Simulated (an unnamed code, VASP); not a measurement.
## Two plane-wave programs on GaSb5

```xyz
6
Lattice="3.6450 0.0000 0.0000 -1.8225 3.1566 0.0000 0.0000 0.0000 18.4191" Properties=species:S:1:pos:R:3 pbc="T T T"
Ga    0.0000    0.0000    0.0000
Sb    1.8225    1.0522   15.3791
Sb    0.0000    0.0000   12.2915
Sb    1.8225    1.0522    9.2096
Sb    0.0000    0.0000    6.1277
Sb    1.8225    1.0522    3.0400
```

Change from the starting cell: species swapped into the Mg5Cd type (P-6m2, No. 187).

Alike in both runs: task relaxation of cell and atoms; functional PBE; k mesh 6 × 6 × 1; occupations gaussian, width 0.1 eV; no spin polarisation.

|  | VASP | unnamed code |
| --- | --- | --- |
| version | VASP 6.6.1 | unnamed code |
| potentials or method | VASP PAW PBE potentials, release 64 (Ga_d, Sb), cutoff 600 eV | scalar-relativistic, plane waves, PAW |
| valence electrons in the cell | 38 | 88 |

```csv
,VASP,unnamed code,unnamed code less VASP
"gap on the k mesh at the Fermi level, each at its own relaxed structure (eV)",none,none,-
relaxed volume (Å³/atom),26.48,26.45,-0.033
relaxed length of the cell vector where the two differ most in proportion (Å),16.690,16.670,-0.0205
```

A gap of «none» marks a metal or a gap that the smearing closes. VASP's potentials hold 38 valence electrons a cell and the unnamed code's 88, so a difference there can come from the potentials and not from the codes.

Spin-orbit coupling is off throughout. Noted on VASP's run: the volume moved by over 15 %; too few bands were computed for a metal, which may touch its energy and stress.

Cost of the runs:

- unnamed code: 27 s of wall time on 1 thread of an Intel Xeon 6975P-C (Granite Rapids), started by `dft run input.yaml --threads 1 --pin off --max-ram 2560MiB --backend cpu --events-out ev --progress --plain --runs-dir out`.

Each time is that of a single run on a host shared with other jobs, which can slow it. The unnamed code's time covers its whole relaxation, of 8 steps. The unnamed code was a development build. These times show the scale of the cost.

Follow-up:

The output of the VASP run above holds a warning:

```
Your highest band is occupied at some k-points! Unless you are
performing a calculation for an insulator or semiconductor, without
unoccupied bands, you have included TOO FEW BANDS!! Please increase
the parameter NBANDS in file INCAR to ensure that the highest band
is unoccupied at all k-points. It is always recommended to include
a few unoccupied bands to accelerate the convergence of
molecular-dynamics runs (even for insulators or semiconductors),
since the presence of unoccupied bands improves wavefunction
prediction and helps to suppress 'band-crossings'.
```

With 23 bands the highest one wasn't always empty. A run without an empty band can't tell whether further states should be occupied, and if they should, its results are off.

The run was repeated with this line in the INCAR, all else as before:

```
NBANDS = 33
```

The warning no longer appears.

|  | first run | second run |
| --- | --- | --- |
| energy per atom, σ → 0 (eV) | -3.7145 | -3.7179 |
| relaxed volume per atom (Å³) | 26.48 | 26.41 |
| relaxed length of the third cell vector (Å) | 16.690 | 16.677 |

With the change the energy per atom falls by 0.0034 eV. As far as this setting goes, the second run's values are the better ones. But the second run ends far from its input cell, whose plane waves it kept, so it should be relaxed again from there. The other settings and the input cell are as before, and weren't tested.

Both runs used VASP 6.6.1, the later one in a build with local bug fixes that don't change this comparison.
